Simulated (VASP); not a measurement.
Runs of VASP 6.6.1 on SiO2. It takes space group I-42d (No. 122, tetragonal). Conventional cell: a = 4.748 Å, b = 4.748 Å, c = 7.488 Å, α = 90.00°, β = 90.00°, γ = 90.00°. Within 2.2 Å of Si (site symmetry -4) lie 4 O at 1.62 Å. O (site symmetry 2) has 2 Si at 1.62 Å within 2.2 Å. 

```tsv
k mesh	smearing	gap on the mesh (eV)	pressure (GPa)	largest force (eV/Å)
1 × 1 × 1	gaussian 0.02 eV	-	-0.5	0.99
2 × 2 × 2, shifted	gaussian 0.02 eV	(a)	-1.1	0.20
8 × 8 × 8	fermi-dirac 3.35 eV	7.17	37.8	2.28
6 × 6 × 6, shifted	gaussian 0.02 eV	6.85	-1.1	0.19
4 × 4 × 4, shifted	gaussian 0.02 eV	(b)	-1.1	0.19
6 × 6 × 6	gaussian 0.02 eV	6.69	-1.1	0.19
10 × 10 × 10	gaussian 0.02 eV	6.69	-1.1	0.19
2 × 2 × 2	gaussian 0.02 eV	6.69	-1.1	0.19
```

Alike in all rows: task single point; level r2SCAN; potentials or basis VASP PAW PBE potentials, release 64 (Si, O); no spin polarisation; cell as given; cutoff (eV) 520.

Problem. Fill in the values left out.

Solution. (a) 7.93; (b) 7.04.

Caveats: some runs use coarse meshes; the PAW data sets were made with another functional, which shifts forces and pressure a little; a shifted mesh leaves out Γ, where band edges can lie (at least some runs); the cell stands under pressure (at least some runs).

A k mesh can miss the band edges.

Timing: 8 timed runs behind this (r2SCAN single point; inputs of 6 atoms) needed 45 s to 39 min of wall time each (median 3.3 min), on one MPI rank of Intel Xeon 8259CL or Intel Xeon Platinum 8488C (Sapphire Rapids). Launch command of the longest: `mpirun -np 1 vasp_std > vasp.out`. The hosts were shared with other jobs, which can slow a run.

Follow-up:

There is a warning in the output of one of the VASP runs behind these results (SiO2, r2SCAN, 8×8×8 mesh):

```
Your highest band is occupied at some k-points! Unless you are
performing a calculation for an insulator or semiconductor, without
unoccupied bands, you have included TOO FEW BANDS!! Please increase
the parameter NBANDS in file INCAR to ensure that the highest band
is unoccupied at all k-points. It is always recommended to include
a few unoccupied bands to accelerate the convergence of
molecular-dynamics runs (even for insulators or semiconductors),
since the presence of unoccupied bands improves wavefunction
prediction and helps to suppress 'band-crossings'.
```

With 25 bands the highest one wasn't always empty. A run without an empty band can't tell whether further states should be occupied, and if they should, its results are off.

The run was repeated with this line in the INCAR, and nothing else changed:

```
NBANDS = 35
```

The warning no longer appears.

|  | first run | second run |
| --- | --- | --- |
| energy per atom, σ → 0 (eV) | -8.8763 | -8.6048 |
| pressure (GPa) | 37.79 | 42.01 |
| gap on the k mesh (eV) | 7.17 | 7.27 |
| largest force on an atom (eV/Å) | 2.279 | 2.435 |

With the change the energy per atom rises by 0.2715 eV and the pressure rises by 4.22 GPa. As far as this setting goes, the second run's values are the better ones. The other settings and the input cell are as before, and weren't tested.

Both runs used VASP 6.6.1, the later one in a build with local bug fixes that don't change this comparison. The second took 7.2 min on one core of an Intel Xeon Platinum 8259CL, on a shared host.
